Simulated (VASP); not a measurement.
The system is C.

```
C
1.0
     0.00000    1.68920    1.68920
     1.68920    0.00000    1.68920
     1.68920    1.68920    0.00000
C
2
Direct
  0.00000 0.00000 0.00000
  0.25000 0.25000 0.25000
```

This isn't the form of C at room conditions, which is graphite.

| Quantity | Value |
| --- | --- |
| Program | VASP 6.6.1 |
| Task | relaxation of cell and atoms |
| Functional | PBE |
| Potentials or basis | VASP PAW PBE potentials, recommended |
| Cutoff | 200 eV |
| k mesh | 14 × 14 × 14 |
| Occupations | gaussian, width 0.02 eV |
| Spin | no spin polarisation |

At the start: pressure -30.1 GPa; volume 4.82 Å³/atom.

Problem. Where does the relaxation end?

Solution. After 7 steps the energy has fallen by 17.4 meV/atom and the volume is 4.64 Å³/atom (-3.7 %); space group Fd-3m (No. 227).

Step by step:
```
step  energy change (eV)  largest force (eV/Å)  pressure (GPa)  volume (Å³)
   1              0.0000                0.0000          -30.12         9.64
   2              0.2010                0.0000           95.47         8.43
   3             -0.0348                0.0000           -1.19         9.29
   4             -0.0349                0.0000           -0.10         9.28
   5             -0.0348                0.0000            0.55         9.27
   6             -0.0348                0.0000           -1.12         9.29
   7             -0.0349                0.0000            0.01         9.28
```

Final structure:
```yaml
crystal:
  lattice:
    - [0.00000, 1.66789, 1.66789]
    - [1.66789, 0.00000, 1.66789]
    - [1.66789, 1.66789, 0.00000]
  atoms:
    - { symbol: C, position: [0.00000, 0.00000, 0.00000] }
    - { symbol: C, position: [0.25000, 0.25000, 0.25000] }
```

The PBE cell relaxation behind this (2 atoms in its input) took 4.1 s (wall time) on one MPI rank of Intel Xeon 6975P-C (Granite Rapids). Launch command: `mpirun -np 1 vasp_std > vasp.out`. The host was shared with other jobs, which can slow a run.

A second look at the settings:

There is a fault in the input of the VASP run above. ENCUT = 200 eV lies below the default cutoff (ENMAX) of the C potential. An incomplete basis shows most in the stress, where it acts as a false pressure (Pulay stress), and so also in a relaxed cell. The usual choice for stresses is about 1.3 times the largest ENMAX.

The run was repeated with this line in the INCAR, and nothing else changed:

```
ENCUT = 520
```

|  | first run | second run |
| --- | --- | --- |
| relaxed volume per atom (Å³) | 4.64 | 5.70 |
| relaxed length of the first cell vector (Å) | 2.359 | 2.526 |
| gap on the k mesh (eV) | 4.21 | 4.12 |

With the change the relaxed volume per atom grows by 1.06 Å³ (23 %) and the gap falls by 0.09 eV. As far as this setting goes, the second run's values are the better ones. But the second run ends far from its input cell, whose plane waves it kept, so it should be relaxed again from there. The other settings and the input cell are as before, and weren't tested.

Both runs used VASP 6.6.1, the later one in a build with local bug fixes that don't change this comparison. The second took 26 s on one core of an Intel Xeon 6975P-C, on a shared host.
